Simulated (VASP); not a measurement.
# LiSe4 (P4/mmm) in VASP: notebook

One crystal, LiSe4, is run at these levels: PBE+D3(BJ); tasks: relaxation of cell and atoms, single point.

Everything below comes from runs of VASP 6.6.1. Logs are shortened: lines on timing, memory, paths and dates and some standing lists are left out, and cuts for length are marked.

## (1) The crystal as given

It takes space group P4/mmm (No. 123, tetragonal). Conventional cell: a = 5.378 Å, b = 5.378 Å, c = 2.673 Å, α = 90.00°, β = 90.00°, γ = 90.00°. Li (site symmetry 4/mmm) is surrounded by 8 Se at 2.32 Å. Se (site symmetry m2m) is surrounded by 2 Li at 2.32 Å.

The cell was built by a generator and needn't be a form met in nature.

## (2) Relaxation of cell and atoms, PBE+D3(BJ)

File INCAR:

```
SYSTEM = LiSe4
PREC = Accurate ; ENCUT = 600
EDIFF = 1E-7 ; ISMEAR = 0
SIGMA = 0.1 ; LREAL = .FALSE.
LASPH = .TRUE. ; NELM = 100
ALGO = Fast ; ISIF = 3
LWAVE = .FALSE. ; LCHARG = .FALSE.
GGA = PE ; IVDW = 12
IBRION = 2 ; NSW = 90
EDIFFG = -0.04
```

File KPOINTS:

```
Automatic mesh
0
G
  4 4 6
  0 0 0
```

File POSCAR:

```
LiSe4
1.0
    5.3775240000      0.0000000000      0.0000000000
    0.0000000000      5.3775240000      0.0000000000
    0.0000000000      0.0000000000      2.6730173600
Li Se
1 4
Direct
    0.5000000000      0.5000000000      0.5000000000
    0.2500000000      0.7500000000      0.0000000000
    0.2500000000      0.2500000000      0.0000000000
    0.7500000000      0.7500000000      0.0000000000
    0.7500000000      0.2500000000      0.0000000000
```

Potentials or basis: VASP PAW PBE potentials, release 64 (Li_sv, Se).

Run with:

```console
> cat potpaw_PBE.64/Li_sv/POTCAR potpaw_PBE.64/Se/POTCAR > POTCAR
> mpirun -np 1 vasp_std > vasp.out
```

OUTCAR:

```text
SYSTEM = LiSe4
   PREC = Accurate
   ENCUT = 600
   EDIFF = 1E-7
   ISMEAR = 0
   LREAL = .FALSE.
   LASPH = .TRUE.
   NELM = 100
   ISIF = 3
   GGA = PE
   IVDW = 12
   IBRION = 2
   NSW = 90
   EDIFFG = -0.04
 IVDW          = 12

 ion  position               nearest neighbor table
   1  0.500  0.500  0.500-   2 2.32   3 2.32   4 2.32   5 2.32   2 2.32   3 2.32   4 2.32   5 2.32

   2  0.250  0.750  0.000-   1 2.32   1 2.32   4 2.69   3 2.69   3 2.69   4 2.69
   3  0.250  0.250  0.000-   1 2.32   1 2.32   5 2.69   2 2.69   2 2.69   5 2.69
   4  0.750  0.750  0.000-   1 2.32   1 2.32   5 2.69   2 2.69   5 2.69   2 2.69
   5  0.750  0.250  0.000-   1 2.32   1 2.32   4 2.69   3 2.69   4 2.69   3 2.69

  LATTYP: Found a simple tetragonal cell.
 ALAT       =     5.3775240000
 C/A-ratio  =     0.4970721395

  Lattice vectors:

 A1 = (   5.3775240000,   0.0000000000,   0.0000000000)
 A2 = (   0.0000000000,   5.3775240000,   0.0000000000)
 A3 = (   0.0000000000,   0.0000000000,   2.6730173600)

Analysis of symmetry for initial positions (statically):
=====================================================================
 Subroutine PRICEL returns:
 Original cell was already a primitive cell.

 Routine SETGRP: Setting up the symmetry group for a
 simple tetragonal supercell.

 Subroutine GETGRP returns: Found 16 space group operations
 (whereof 16 operations were pure point group operations)
 out of a pool of 16 trial point group operations.

The static configuration has the point symmetry D_4h.

Analysis of symmetry for dynamics (positions and initial velocities):
=====================================================================
 Subroutine PRICEL returns:
 Original cell was already a primitive cell.

 Routine SETGRP: Setting up the symmetry group for a
 simple tetragonal supercell.

 Subroutine GETGRP returns: Found 16 space group operations
 (whereof 16 operations were pure point group operations)
 out of a pool of 16 trial point group operations.

The dynamic configuration has the point symmetry D_4h.

 Subroutine INISYM returns: Found 16 space group operations
 (whereof 16 operations are pure point group operations),
 and found     1 'primitive' translations

----------------------------------------------------------------------------------------

                                     Primitive cell

  volume of cell :      77.2977

  direct lattice vectors                    reciprocal lattice vectors
     5.377524000  0.000000000  0.000000000     0.185959189  0.000000000  0.000000000
     0.000000000  5.377524000  0.000000000     0.000000000  0.185959189  0.000000000
     0.000000000  0.000000000  2.673017360     0.000000000  0.000000000  0.374109056

  length of vectors
[... 76 lines left out ...]
   NGXF,Y,Z  is equivalent  to a cutoff of  29.68, 29.68, 29.85 a.u.
 SYSTEM =  LiSe4
   PREC   = accura    normal or accurate (medium, high low for compatibility)
   ISTART =      0    job   : 0-new  1-cont  2-samecut
   ICHARG =      2    charge: 1-file 2-atom 10-const
   ISPIN  =      1    spin polarized calculation?
   LNONCOLLINEAR =      F non collinear calculations
   LSORBIT =      F    spin-orbit coupling
   LASPH  =      T    aspherical Exc in radial PAW
   ENCUT  =  600.0 eV  44.10 Ry    6.64 a.u.  10.74 10.74  5.34*2*pi/ulx,y,z
   NELM   =    100;   NELMIN=  2; NELMDL= -5     # of ELM steps
   EDIFF  = 0.1E-06   stopping-criterion for ELM
   LREAL  =      F    real-space projection
   EDIFFG = -.4E-01   stopping-criterion for IOM
   NSW    =     90    number of steps for IOM
   IBRION =      2    ionic relax: 0-MD 1-quasi-New 2-CG
   NFREE  =      1    steps in history (QN), initial steepest desc. (CG)
   ISIF   =      3    stress and relaxation
   ISYM   =      2    0-nonsym 1-usesym 2-fastsym
   POTIM  = 0.5000    time-step for ionic-motion
   TEBEG  =    0.0;   TEEND  =   0.0 temperature during run
   PSTRESS=    0.0 pullay stress
   NELECT =      27.0000    total number of electrons
   NUPDOWN=      -1.0000    fix difference up-down
   EMIN   =  10.00;   EMAX   =-10.00  energy-range for DOS
   EFERMI =   0.00;   METHOD = LEGACY
   ISMEAR =     0;   SIGMA  =   0.10  broadening in eV -4-tet -1-fermi 0-gaus
   EFERMI_NEDOS =   21; number of points for ismear=-14 and -15
   IALGO  =     68    algorithm
   IMIX   =      4    mixing-type and parameters
     AMIX     =   0.40;   BMIX     =  1.00
     AMIX_MAG =   1.60;   BMIX_MAG =  1.00
  volume/ion in A,a.u.               =      15.46       104.33
  Fermi-wavevector in a.u.,A,eV,Ry     =   1.152941  2.178743 18.085871  1.329274
  Thomas-Fermi vector in A             =   2.289589
   LORBIT       =      0    0 simple, 1 ext, 2 COOP (PROOUT), +10 PAW based schemes
   GGA     = PE    functional components
   LHFCALC =     F    Hartree Fock is set to
   AEXX    =    0.0000 exact exchange contribution
   IVDW    =    12    specifies the selected vdW correction
   LEPSILON=     F    determine dielectric tensor
   LRPA    =     F    only Hartree local field effects (RPA)
 conjugate gradient relaxation of ions
 non-spin polarized calculation
 RMM-DIIS sequential band-by-band and
 Gauss-broadening in eV      SIGMA  =   0.10
  energy-cutoff  :      600.00
  volume of cell :       77.30
 maximum number of plane-waves:      2624
 NGX is ok and might be reduce to    48
   NGX = 21   NGY = 21   NGZ = 11

--------------------------------------- Ionic step        1  -------------------------------------------

 number of electron      26.9999989 magnetization

 Free energy of the ion-electron system (eV)
  ---------------------------------------------------
  ext. energy  EPLUGINS =         0.00000000
  ---------------------------------------------------
  free energy    TOTEN  =       -13.63639551 eV

  energy without entropy =      -13.62016088  energy(sigma->0) =      -13.62827819

 E-fermi :   7.7875     XC(G=0): -10.9664

 val. band max:        7.6734000295   @ k =   0.2500   0.0000   0.1667
 cond. band min:       7.8334001650   @ k =   0.2500   0.2500   0.0000
 fundamental gap:      0.1600001355
 Fermi energy:         7.7874969541
[... 1078 lines left out ...]
      4      -9.0496      2.00000
      5      -8.2656      2.00000
      6       0.1914      2.00000
[... 9 lines left out ...]
     16       3.6418      2.00000
     17       3.7598      2.00000

[... ionic steps 4 to 19 ...]

--------------------------------------- Ionic step       20  -------------------------------------------

 number of electron      27.0000008 magnetization

------------------------ aborting loop because EDIFF is reached ----------------------------------------
[... 81 lines left out ...]
--------------------------------------- Ionic step       22  -------------------------------------------

 number of electron      27.0000009 magnetization

 Free energy of the ion-electron system (eV)
  ---------------------------------------------------
  ext. energy  EPLUGINS =         0.00000000
  ---------------------------------------------------
  free energy    TOTEN  =       -17.14077083 eV

  energy without entropy =      -17.13397788  energy(sigma->0) =      -17.13737435

 E-fermi :   3.4390     XC(G=0):  -9.2908

 val. band max:        3.3399445777   @ k =   0.5000   0.0000   0.0000
 cond. band min:       3.4513085093   @ k =   0.5000   0.2500   0.0000
 fundamental gap:      0.1113639317
 Fermi energy:         3.4389889450
[... 514 lines left out ...]
  FREE ENERGIE OF THE ION-ELECTRON SYSTEM (eV)
  ---------------------------------------------------
  free  energy   TOTEN  =       -18.8022176482 eV

  energy  without entropy=      -18.7954246970  energy(sigma->0) =      -18.79882117

 reached required accuracy - stopping structural energy minimisation
```

OSZICAR:

```text
N       E                     dE             d eps       ncg     rms          rms(c)
DAV:   1     0.170460958950E+03    0.17046E+03   -0.13191E+04   816   0.162E+03
DAV:   2    -0.630710576305E+00   -0.17109E+03   -0.16745E+03  1122   0.289E+02
DAV:   3    -0.138889184929E+02   -0.13258E+02   -0.12893E+02  1401   0.712E+01
DAV:   4    -0.144139167881E+02   -0.52500E+00   -0.51004E+00  1078   0.123E+01
[... 425 lines left out ...]
RMM:   5    -0.171407700164E+02   -0.16581E-05   -0.19482E-05  1002   0.228E-02    0.445E-03
RMM:   6    -0.171407705028E+02   -0.48646E-06   -0.79655E-06   916   0.134E-02    0.126E-03
RMM:   7    -0.171407707599E+02   -0.25712E-06   -0.36266E-06   712   0.787E-03    0.103E-03
RMM:   8    -0.171407708541E+02   -0.94156E-07   -0.16398E-06   609   0.546E-03    0.601E-04
RMM:   9    -0.171407708300E+02    0.24068E-07   -0.71880E-07   527   0.410E-03
  22 F= -.18802218E+02 E0= -.18798821E+02  d E =-.571676E-03
```

CONTCAR:

```text
LiSe4
   1.00000000000000
     5.4071506722453204   -0.0000000000000000   -0.0000000000000000
     0.0000000000000000    5.4071506722453204    0.0000000000000000
     0.0000000000000000    0.0000000000000000    3.7182302256951103
  Li              Se
     1     4
Direct
     0.5000000000000000    0.5000000000000000    0.5000000000000000
     0.2424282884985494    0.7575717115014505    0.0000000000000000
     0.2424282884985494    0.2424282884985494    0.0000000000000000
     0.7575717115014505    0.7575717115014505    0.0000000000000000
     0.7575717115014505    0.2424282884985494    0.0000000000000000

  0.00000000E+00  0.00000000E+00  0.00000000E+00
  0.00000000E+00  0.00000000E+00  0.00000000E+00
  0.00000000E+00  0.00000000E+00  0.00000000E+00
  0.00000000E+00  0.00000000E+00  0.00000000E+00
  0.00000000E+00  0.00000000E+00  0.00000000E+00
```

It took 23 min on 1 thread of Intel Xeon Platinum 8259CL at 2.50GHz (Skylake/Cascade Lake), shared host; peak memory 0.26 GiB.

What came out:

* Free energy: -18.8022 eV
* Relaxed volume: 21.74 Å³/atom
* Relaxed cell: a = 5.407 Å, b = 5.407 Å, c = 3.718 Å, α = 90.00°, β = 90.00°, γ = 90.00°
* Space group after relaxing (to 0.05 Å): P4/mmm (No. 123)
* Energy gained by relaxing: 554.0 meV/atom
* Ionic steps: 22
* Pressure after relaxing: 0.0 GPa
* Largest force after relaxing: 0.027 eV/Å
* Dispersion energy per atom: -0.332 eV

Forces on the atoms (eV/Å):
```
Li   0.000  0.000  0.000
Se   0.019 -0.019  0.000
Se   0.019  0.019  0.000
Se  -0.019 -0.019  0.000
Se  -0.019  0.019  0.000
```

The path:
```tsv
step	energy change (eV)	largest force (eV/Å)	pressure (GPa)	volume (Å³)
1	0.0000	1.4184	30.46	77.30
2	-1.7109	0.1636	-6.71	114.93
3	-1.9957	0.3016	-0.76	101.12
4	-1.9960	0.2915	-1.13	101.72
5	-2.1324	0.1269	-0.43	100.79
6	-2.4535	0.6699	4.96	97.30
7	-2.3558	1.0826	8.90	95.61
8	-2.4554	0.7670	5.73	96.93
9	-2.5031	0.8412	5.77	97.73
10	-2.5384	0.8180	5.91	98.90
11	-2.5089	0.9689	6.66	101.09
12	-2.5465	0.8244	6.07	99.69
13	-2.6338	0.6628	4.21	101.89
14	-2.7454	0.3161	-0.04	108.12
15	-2.7474	0.2767	-0.54	109.02
16	-2.7474	0.2685	-0.65	109.21
17	-2.7544	0.2306	-0.53	109.10
18	-2.7676	0.1120	-0.14	108.78
19	-2.7561	0.1460	0.88	108.10
20	-2.7696	0.0456	0.11	108.59
21	-2.7696	0.0409	0.12	108.58
22	-2.7702	0.0270	0.00	108.71
```

Final structure:
```
Li Se
1.0
     5.40715    0.00000    0.00000
     0.00000    5.40715    0.00000
     0.00000    0.00000    3.71823
Li Se
1 4
Direct
  0.50000 0.50000 0.50000
  0.24243 0.75757 0.00000
  0.24243 0.24243 0.00000
  0.75757 0.75757 0.00000
  0.75757 0.24243 0.00000
```

Caveat: the k mesh is coarse (spacing up to 0.39 Å⁻¹), so the values aren't converged; the cutoff is under 1.25 times the usual one of these potentials, so pressure, stress and relaxed cells hold a basis-set (Pulay) error; the volume moved by over 15 % at a fixed basis, so the end points are rough; the bands computed are all filled at some k points, so no gap is given.

## (3) Single point, PBE+D3(BJ)

File INCAR:

```
PREC = Accurate ; ENCUT = 520
EDIFF = 1E-7 ; ISMEAR = 0
SIGMA = 0.1 ; LREAL = F
LASPH = T ; NELM = 100
ALGO = Normal ; ISIF = 2
LWAVE = F ; LCHARG = F
GGA = PE ; IVDW = 12
NBANDS = 22
```

File KPOINTS:

```
regular mesh
0
Gamma
  4 4 6
```

POSCAR is that of step 2.

Potentials or basis: VASP PAW PBE potentials, release 64 (Li_sv, Se).

Run with:

```console
> cat potpaw_PBE.64/Li_sv/POTCAR potpaw_PBE.64/Se/POTCAR > POTCAR
> mpirun -np 1 vasp_std > vasp.out
```

Run time: 41 s. Hardware: 1 thread of Intel Xeon Platinum 8259CL at 2.50GHz (Skylake/Cascade Lake), shared host; peak memory 0.2 GiB.

The run converged. Its results:

| Property | Result |
| --- | --- |
| Free energy | -16.0307 eV |
| Largest force | 1.420 eV/Å |
| Band gap on the k mesh | none (metal or under the smearing width) |
| Dispersion energy per atom | -0.479 eV |

Forces in eV/Å, atoms in the order of the input:
```
Li   0.000  0.000  0.000
Se  -1.004  1.004  0.000
Se  -1.004 -1.004  0.000
Se   1.004  1.004  0.000
Se   1.004 -1.004  0.000
```

Levels at points of the mesh, in eV from the Fermi level:
| k point | band 11 | band 12 | band 13 | band 14 | band 15 | band 16 |
| --- | --- | --- | --- | --- | --- | --- |
| (0.00, 0.00, 0.00) | 0.91 | 1.04 | 1.67 | 2.75 | 3.15 | 3.15 |
| (0.50, 0.00, 0.00) | -2.55 | 1.61 | 1.69 | 1.99 | 2.17 | 3.83 |
| (0.50, 0.50, 0.00) | -3.66 | -3.59 | -3.59 | 2.31 | 2.89 | 2.89 |
| (0.00, 0.00, 0.50) | -4.54 | -4.47 | -4.47 | 1.44 | 2.03 | 3.02 |
| (0.50, 0.00, 0.50) | -5.63 | -2.76 | -2.46 | -0.39 | -0.27 | 1.94 |
| (0.50, 0.50, 0.50) | -2.20 | -2.20 | -1.92 | -1.64 | -1.26 | -1.01 |

Caveat: the k mesh is coarse (spacing up to 0.39 Å⁻¹), so the values aren't converged; the cutoff is under 1.25 times the usual one of these potentials, so pressure, stress and relaxed cells hold a basis-set (Pulay) error; the pressure on the cell as given is tens of GPa; pairwise dispersion overbinds metals, which lowers pressure and volume; forces of over 1 eV/Å show positions far from the minimum, so gaps and moduli don't describe the material at rest.

In VASP's log, the TOTEN of an electronic step leaves out the dispersion correction, which the final TOTEN includes.

A second look at the settings:

The output of one of the VASP runs behind these results (LiSe4, PBE+D3(BJ), 4×4×6 mesh) holds a warning:

```
Your highest band is occupied at some k-points! Unless you are
performing a calculation for an insulator or semiconductor, without
unoccupied bands, you have included TOO FEW BANDS!! Please increase
the parameter NBANDS in file INCAR to ensure that the highest band
is unoccupied at all k-points. It is always recommended to include
a few unoccupied bands to accelerate the convergence of
molecular-dynamics runs (even for insulators or semiconductors),
since the presence of unoccupied bands improves wavefunction
prediction and helps to suppress 'band-crossings'.
```

With 17 bands the highest one wasn't always empty. A run without an empty band can't tell whether further states should be occupied, and if they should, its results are off.

The run was repeated with this line in the INCAR, and nothing else changed:

```
NBANDS = 24
```

The warning no longer appears.

|  | first run | second run |
| --- | --- | --- |
| energy per atom, σ → 0 (eV) | -3.7598 | -3.7598 |
| relaxed volume per atom (Å³) | 21.74 | 21.74 |
| relaxed length of the first cell vector (Å) | 5.407 | 5.407 |
| relaxed length of the third cell vector (Å) | 3.718 | 3.718 |

Here the values hardly move, which could only be known by checking.

Both runs used VASP 6.6.1, the later one in a build with local bug fixes. The second took 17 min on one core of an Intel Xeon Platinum 8375C, on a shared host.
